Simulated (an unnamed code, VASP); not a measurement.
# Si63O (O_Si (A centre)): VASP beside the unnamed code, part 2 of 3

Wanted: the spread between two codes on one cell, functional and k mesh. Of the first pair: The structure shown is the start of the unnamed-code relaxation below; VASP solves that cell, so the two are compared at the walk's first step.

VASP 6.6.1 and the unnamed code.

So far. Step 3 (VASP: single point, PBE, start cell, pair 1): The run ends at a pressure of 5.96 GPa, with forces up to 11 eV/Å.

## (5) VASP: single point, PBE, pair 2

Level of this step: PBE; plane waves and PAW (Si, O) (VASP).

A single point takes one fixed geometry, so differences don't come from the geometry; what else differs is listed under the comparison.

Input file INCAR:

```
SYSTEM = Si63O
PREC = Accurate
ENCUT = 520
EDIFF = 1E-06
NELM = 120
ISMEAR = -1
SIGMA = 0.01
LREAL = Auto
ALGO = Normal
GGA = PE
NBANDS = 176
LORBIT = 11
LWAVE = .FALSE.
LCHARG = .FALSE.
ISIF = 2
ISYM = 0
LASPH = .TRUE.
GGA_COMPAT = .FALSE.
EFERMI = MIDGAP
KPAR = 4
```

Input file POSCAR:

```
Si63O
1.0
   10.9395682521      0.0000000000      0.0000000000
    0.0000000000     10.9395682521      0.0000000000
    0.0000000000      0.0000000000     10.9395682521
Si O
63 1
Direct
    0.0029384880      0.0001900779      0.0010401473
    0.0013722865      0.2474521149      0.2482992790
    0.2552293286      0.9987465212      0.2505459500
    0.2552376084      0.2496816597      0.9995590065
    0.1305139581      0.1239654720      0.1248017008
    0.1242082394      0.3726449680      0.3735007932
    0.3782941314      0.1254210423      0.3758770262
    0.3782677586      0.3750968274      0.1262042328
    0.0052889160      0.0002141469      0.5010584976
    0.0042943655      0.2501572270      0.7510562463
    0.2552852354      0.0016185283      0.7515066301
    0.2513191823      0.2507814948      0.4981775864
    0.1304057448      0.1258798309      0.6269569072
    0.1303525408      0.3742870169      0.8753683810
    0.3813736442      0.1310713607      0.8701395183
    0.3700235492      0.3939338959      0.6072848866
    0.0052804157      0.5002033565      0.0010491456
    0.0042718285      0.7502544388      0.2509751902
    0.2512536430      0.4973302010      0.2515706839
    0.2552687107      0.7506917214      0.0024491049
    0.1303788355      0.6261452283      0.1267085149
    0.1303333403      0.8745104152      0.3751086043
    0.3699335423      0.6064066423      0.3947620691
    0.3813286401      0.8693168683      0.1319226235
    0.0028699125      0.5002064067      0.5010233955
    0.0014226371      0.7529338519      0.7537718520
    0.2513196185      0.5029811654      0.7504373239
    0.2512857693      0.7495873428      0.5038101862
    0.1242522211      0.6276915497      0.6285553710
    0.1305485063      0.8764545213      0.8772668978
    0.3783097101      0.6253376369      0.8757551748
    0.3782897478      0.8749647082      0.6261041899
    0.5020014898      0.0001704987      0.0010217761
    0.5026523738      0.2515866863      0.2523572732
    0.7515686253      0.9982709540      0.2517517452
    0.7516099772      0.2509176539      0.9991189415
    0.6296431984      0.1256267971      0.1264406643
    0.6402160343      0.3681788977      0.3689633103
    0.8790534476      0.1225310462      0.3745632008
    0.8790622661      0.3737489615      0.1234117571
    0.5030103159      0.0002008148      0.5010100360
    0.5001083269      0.2638599376      0.7373678989
    0.7516041909      0.0020792847      0.7502900528
    0.7558565260      0.2488545690      0.5008614645
    0.6267657507      0.1280719427      0.6247506288
    0.6267795243      0.3764724101      0.8731299010
    0.8783081097      0.1256500894      0.8755563011
    0.8794255565      0.3748227699      0.6263643625
    0.5030101252      0.5002059639      0.0010135126
    0.5000488694      0.7365244497      0.2647081989
    0.7558643256      0.5000794510      0.2496671760
    0.7515698122      0.7494527213      0.0029267044
    0.6267247776      0.6239310834      0.1289316803
    0.6267361230      0.8722793928      0.3772900918
    0.8794301724      0.6255499661      0.3756345368
    0.8782590790      0.8747262894      0.1264812359
    0.5026965397      0.7488216723      0.7495812983
    0.7558746473      0.5003411230      0.7523329368
    0.7559079675      0.7515717777      0.5011278956
    0.6402583091      0.6321846148      0.6329468557
    0.6296289989      0.8747494856      0.8755692725
    0.8790731221      0.6266512002      0.8786464943
    0.8790965750      0.8778029837      0.6274822032
    0.4120300264      0.5003835798      0.5012117399
```

Input file KPOINTS:

```
Points of the shifted mesh
8
Reciprocal
 0.2500000000  0.2500000000  0.2500000000 1
 0.2500000000  0.2500000000  0.7500000000 1
 0.2500000000  0.7500000000  0.2500000000 1
 0.2500000000  0.7500000000  0.7500000000 1
 0.7500000000  0.2500000000  0.2500000000 1
 0.7500000000  0.2500000000  0.7500000000 1
 0.7500000000  0.7500000000  0.2500000000 1
 0.7500000000  0.7500000000  0.7500000000 1
```

Potentials, in the order of the species: Si and O (PBE family, release 64).

The run is started by

```
$ mpirun -np 8 vasp_std
```

Numbers of over 12 decimals in the logs are rounded to 6 here.

The program printed:

```text
[banner, memory and clock lines left out]
running    8 mpi-ranks, on    1 nodes
[...]
|                                                                             |
|           W    W    AA    RRRRR   N    N  II  N    N   GGGG   !!!           |
|           W    W   A  A   R    R  NN   N  II  NN   N  G    G  !!!           |
|           W    W  A    A  R    R  N N  N  II  N N  N  G       !!!           |
|           W WW W  AAAAAA  RRRRR   N  N N  II  N  N N  G  GGG   !            |
|           WW  WW  A    A  R   R   N   NN  II  N   NN  G    G                |
|           W    W  A    A  R    R  N    N  II  N    N   GGGG   !!!           |
|                                                                             |
|     For optimal performance we recommend to set                             |
|       NCORE = 2 up to number-of-cores-per-socket                            |
|     NCORE specifies how many cores store one orbital (NPAR=cpu/NCORE).      |
|     This setting can greatly improve the performance of VASP for DFT.       |
|     The default, NCORE=1 might be grossly inefficient on modern             |
|     multi-core architectures or massively parallel machines. Do your [...]  |
|     Unfortunately you need to use the default for GW and RPA                |
|     calculations (for HF NCORE is supported but not extensively tested      |
|     yet).                                                                   |
|                                                                             |

 LDA part: xc-table for (Slater+PW92), standard interpolation
 POSCAR, INCAR and KPOINTS ok, starting setup
[...]
entering main loop
       N       E                     dE             d eps       ncg     rms          rms(c)
DAV:   1     0.695419054146E+03    0.69542E+03   -0.98395E+04  2816   0.121E+03
DAV:   2    -0.277553553950E+03   -0.97297E+03   -0.91507E+03  3368   0.181E+02
DAV:   3    -0.351996609955E+03   -0.74443E+02   -0.73265E+02  3528   0.447E+01
DAV:   4    -0.353850537954E+03   -0.18539E+01   -0.18424E+01  3456   0.856E+00
[...]
DAV:  19    -0.347009636902E+03    0.13966E-04   -0.45398E-05  4544   0.187E-02    0.684E-03
DAV:  20    -0.347009639171E+03   -0.22688E-05   -0.23404E-05  2968   0.819E-03    0.213E-03
DAV:  21    -0.347009639205E+03   -0.33764E-07   -0.20602E-07  1624   0.113E-03
   1 F= -.34700964E+03 E0= -.34700964E+03  d E =-.201607E-06
```

From OUTCAR (step 5):

```text
  Total        1.9545964     -6.9980745     -7.0009931     -0.0108638      3.1668789     -0.0007697
  in kB        2.3920328     -8.5642354     -8.5678072     -0.0132952      3.8756228     -0.0009419
  external PRESSURE =      -4.9133366 kB  Pullay stress =       0.0000000 kB

 POSITION                                       TOTAL-FORCE (eV/Angst)
 -----------------------------------------------------------------------------------
      0.03215      0.00208      0.01138         0.024600     -0.000286      0.000132
      0.01501      2.70702      2.71629         0.054558     -0.006318     -0.006986
      2.79210     10.92586      2.74086         0.000083      0.040743      0.003262
      2.79219      2.73141     10.93474         0.000203      0.003860      0.041232
      1.42777      1.35613      1.36528        -0.047308     -0.008377     -0.007905
      1.35878      4.07658      4.08594        -0.043871      0.012317      0.011796
      4.13837      1.37205      4.11193        -0.029016     -0.041545      0.011962
      4.13809      4.10340      1.38062        -0.029056      0.008981     -0.041998
      0.05786      0.00234      5.48136         0.106292     -0.000784     -0.000987
      0.04698      2.73661      8.21623         0.012827     -0.004516      0.006684
      2.79271      0.01771      8.22116         0.000354     -0.038535     -0.003061
      2.74932      2.74344      5.44985        -0.010853     -0.033659      0.027971
      1.42658      1.37707      6.85864        -0.082972     -0.041075     -0.100027
      1.42600      4.09454      9.57615        -0.081712      0.096599      0.038788
[...]
-----------------------------------------------------------------------------------
    total drift:                                0.002487      0.004097      0.010032

  FREE ENERGIE OF THE ION-ELECTRON SYSTEM (eV)
  ---------------------------------------------------
  free  energy   TOTEN  =      -347.0096392046 eV

  energy  without entropy=     -347.0096390029  energy(sigma->0) =     -347.00963910

[... 1 part as in an earlier step ...]

[... 1 further part left out ...]
```

The run ends at a pressure of -0.49 GPa, with forces up to 0.32 eV/Å.

## (6) the unnamed code: single point, PBE, pair 2

The same cell, functional, mesh and smearing now go to the unnamed code.

The cell is taken from a series of runs on this material, whose earlier steps may have relaxed, scaled, displaced or heated it; both programs get it as it stands.

Input file input.yaml:

```yaml
crystal:
  checkpoint: "../q0.relax_smeared.run"
  host: checkpoint
basis:
  ecutwfc: 420
  xc_grid: 2
hamiltonian:
  xc: pbe
kpoints:
  mp_grid: { grid: [2, 2, 2], shift: [0.5, 0.5, 0.5] }
scf:
  occupations: { method: fermi_dirac, width: 0.01 }
  max_iter: 80
output:
  forces: true
  eigenvalues: true
  charged_corrections:
    epsilon: 12.98
    static_epsilon: 12.98
    defect_position: [0.5, 0.5, 0.5]
  eigenstates: { localisation: true }
  populations: true
  band_densities: [{ bands: [v1, v1] }, { bands: [c1, c1] }]
  write_density: true
  write_potential: true
  volumetric_format: npy
checkpoint:
  read: "../q0.relax_smeared.run"
  write: "../q0.point.run"
  compress: false
  write_wavefunctions: false
  write_every: 100000
```

The run is started by

```
$ dft run input.yaml --threads 4 --pin off --max-ram 9420MiB --backend cpu --events-out ev --progress --plain --runs-dir out
```

The program printed:

```text
crystal.checkpoint: the structure is that of <dir>, a `relax` run, at its step 11: its result, under pbe at a charge of 0 e; 64 atoms read, 0 with a starting moment; crystal.structure_sha256 for this input is
[...]
Crystal: 64 atoms, lattice volume = 1309.184 Å³
Basis set: ecut = 420 eV, 25677 PW (Γ), exchange–correlation on 150×150×150 points (8 copies of the dense FFT grid, shifted against one another)
[...]
6     Si      3.9611
     7     Si      3.9611
[...]
60     Si      3.9839
    61     Si      3.9569
    62     Si      3.9548
    63     Si      3.9548
  spilling = 0.009709 (of n_electrons = 258.000000)
--- Band densities, each state counted as filled ---
  window                                       electrons  max residual (eV)  cut levels
  bands: [v1, v1]                               2.000000             1.2e-9           0
  bands: [c1, c1]                               2.000000             3.4e-4           0
[key lines of the parts left out:]
SCF converged after 7 iterations
Free energy (F): -40621.234786 eV
Fermi energy:    6.078124 eV
```

Elapsed: 89 s, on 4 threads of Arm Neoverse V2, shared host; peak memory 4.7 GiB.

## (7) Differences

Both answers:

```csv
quantity,unnamed code,VASP,difference
gap on the k mesh (eV),0.286,0.284,+0.001
```

Forces on 8 of the 64 atoms, those with the largest forces and the largest differences (eV/Å; atoms numbered as in POSCAR):

| atom | unnamed code x, y, z | VASP x, y, z |
| --- | --- | --- |
| Si16 | -0.073, 0.088, -0.087 | -0.079, 0.065, -0.063 |
| Si23 | -0.068, -0.085, 0.087 | -0.076, -0.060, 0.061 |
| Si33 | 0.192, 0.001, 0.000 | 0.194, 0.000, 0.000 |
| Si37 | -0.172, -0.034, -0.034 | -0.173, -0.034, -0.034 |
| Si38 | -0.102, 0.216, 0.218 | -0.097, 0.214, 0.216 |
| Si60 | -0.105, -0.214, -0.213 | -0.103, -0.212, -0.209 |
| Si61 | -0.170, 0.033, 0.034 | -0.171, 0.033, 0.033 |
| O64 | 0.292, -0.005, -0.004 | 0.295, -0.003, -0.004 |

The forces differ by 3.8 meV/Å r.m.s., which is 6.3 % of the r.m.s. force of 0.060 eV/Å (both taken over all components). A gap on the mesh is an upper bound, since the band edges may lie between its points.

## (8) the unnamed code: single point, PBE, pair 3

A single point takes one fixed geometry, so differences don't come from the geometry; what else differs is listed under the comparison.

The cell is taken from a series of runs on this material, whose earlier steps may have relaxed, scaled, displaced or heated it; both programs get it as it stands.

input.yaml, the sections that differ from step 6:

```yaml
crystal:
  checkpoint: "../qm1_M1.relax_smeared.run"
  host: checkpoint
output:
  forces: true
  eigenvalues: true
  charged_corrections: { defect_position: [0.5, 0.5, 0.5] }
checkpoint:
  read: "../qm1_M1.relax_smeared.run"
  write: "../qm1_M1.point_neutral.run"
  compress: false
  write_wavefunctions: false
  write_every: 100000
# basis, hamiltonian, kpoints, scf: as in step 6
```

The program printed:

```text
Warning: checkpoint.read: spin treatment differs: saved collinear, current unpolarized; the saved charge density seeds this run and the saved magnetisation is not carried: this deck is unpolarised; the saved density holds an absolute magnetisation of 1.3e0 μB; saved orbitals and DFT+U occupations are not carried; the saved PAW projector densities are carried summed over spin
[...]
max |Σ_I F_I| component: 2.47e-5 eV/Å
--- Band table (eV) ---
  k-point 0: bands = [... 125 lower, 5.1792, 5.5386, 5.5403, 5.8134, 6.1235, 6.8234, 6.9179, 6.9852, ... 60 higher]
  k-point 1: bands = [... 125 lower, 5.1609, 5.5219, 5.5635, 5.6790, 6.4817, 6.8923, 6.9442, 6.9683, ... 60 higher]
  k-point 2: bands = [... 125 lower, 5.1790, 5.5387, 5.5406, 5.8137, 6.1232, 6.8234, 6.9179, 6.9856, ... 60 higher]
  k-point 3: bands = [... 125 lower, 5.1608, 5.5219, 5.5635, 5.6789, 6.4817, 6.8924, 6.9442, 6.9682, ... 60 higher]
[key lines of the parts left out:]
SCF converged after 7 iterations
Free energy (F): -40621.258233 eV
Fermi energy:    5.968434 eV
```

The job ended after 74 s (4 threads of Arm Neoverse V2, shared host; peak memory 4.3 GiB).

(Part 2 of 3 ends here.)

[Lines on the potential files, build, host, timing and source positions are cut from VASP's logs without a mark.]

[Logs are printed without paths, hosts, clocks, repeated set-up lines and the standing remarks that a program may print on its own settings, such as how far it seeks lower states.]

[Hosts, paths, dates, database ids (printed as entryN), source tags and the programs' standing remarks are cut or masked in the printed files.]
